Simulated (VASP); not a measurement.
Input of a VASP 6.6.1 run:

Contents of INCAR:

```
SYSTEM = AlGaN2
PREC     = Accurate       ! precision mode
ENCUT    = 520            ! plane-wave cutoff, eV
EDIFF    = 1E-8           ! SCF threshold, eV
ISMEAR   = 0              ! smearing method
SIGMA    = 0.01           ! smearing width, eV
LREAL    = .FALSE.        ! projectors in reciprocal space
LASPH    = .TRUE.         ! aspherical terms in the spheres
NELM     = 100            ! most SCF steps
ALGO     = Normal         ! electronic algorithm
ISIF     = 2              ! what is computed and relaxed
LWAVE    = .FALSE.        ! write WAVECAR
LCHARG   = .FALSE.        ! write CHGCAR
METAGGA  = R2SCAN         ! meta-GGA
LMIXTAU  = .TRUE.       
LCALCEPS = .TRUE.
```

Contents of KPOINTS:

```
Automatic mesh
0
G
  8 8 6
  0 0 0
```

File POSCAR:

```
AlGaN2
1.0
    2.9225649673      0.0000000000      0.0000000000
    0.0000000000      2.9225649673      0.0000000000
    0.0000000000      0.0000000000      4.1372295462
Al N Ga
1 2 1
Direct
    0.0000000000      0.0000000000      0.0000000000
    0.0000000000      0.0000000000      0.5000000000
    0.5000000000      0.5000000000      0.0000000000
    0.5000000000      0.5000000000      0.5000000000
```

Potentials or basis: VASP PAW PBE potentials, release 64 (Al, N, Ga_d).

Run with:

```console
$ cat potpaw_PBE.64/Al/POTCAR potpaw_PBE.64/N/POTCAR potpaw_PBE.64/Ga_d/POTCAR > POTCAR
$ mpirun -np 1 vasp_std > vasp.out
```

Q: What does it give for the electronic dielectric tensor (diagonal)?

A: 5.82, 5.82, 5.85.

Q: What does it give for the Born charges (mean of the diagonal)?

A: Al +3.02; N -3.30, -3.13; Ga +3.41 e.

Q: Predict the band gap on the k mesh.

A: 1.72 eV (least direct gap 2.92 eV).

Born effective charge tensors (e):
atom 1, Al
```
3.02 0.00 0.00
0.00 3.02 0.00
0.00 0.00 3.01
```
atom 2, N
```
-3.42  0.00  0.00
 0.00 -3.42  0.00
 0.00  0.00 -3.06
```
atom 3, N
```
-3.00  0.00  0.00
 0.00 -3.00  0.00
 0.00  0.00 -3.38
```
atom 4, Ga
```
3.41 0.00 0.00
0.00 3.41 0.00
0.00 0.00 3.43
```

 A k mesh can miss the band edges.

The VASP run behind this (4 atoms in its input) took 16 min on one MPI rank of Intel Xeon 6975P-C (Granite Rapids). The host was shared, so the time is rough.

Follow-up:

The output of the VASP run above holds a warning:

```
One or more components of EFIELD_PEAD are too large for comfort. In
all probability, you are too near to the onset of Zener tunneling.
Possible SOLUTIONS:
) Choose a smaller electric field.
) Use a less dense grid of k-points.
```

The finite field is too strong for this gap and k mesh. Near the onset of Zener tunnelling the polarised state is no longer stable, and the response needn't be linear. A weaker field also needs a tight EDIFF, as the signal shrinks with it.

The run was repeated with this line in the INCAR, all else as before:

```
EFIELD_PEAD = 0.002 0.002 0.002
```

The warning no longer appears.

|  | first run | second run |
| --- | --- | --- |
| electronic dielectric constant, mean of the diagonal | 5.83 | 5.88 |
| largest Born charge in size, mean of the diagonal (e) | 3.41 | 3.51 |

With the change the largest Born charge rises by 0.10 e. The weaker field's signal is nearer the noise of the electronic convergence, so the difference is a guide to the uncertainty rather than a correction.

Both runs used VASP 6.6.1, the later one in a build with local bug fixes that don't change this comparison. The second took 12 min on one core of an Intel Xeon 6975P-C, on a shared host.
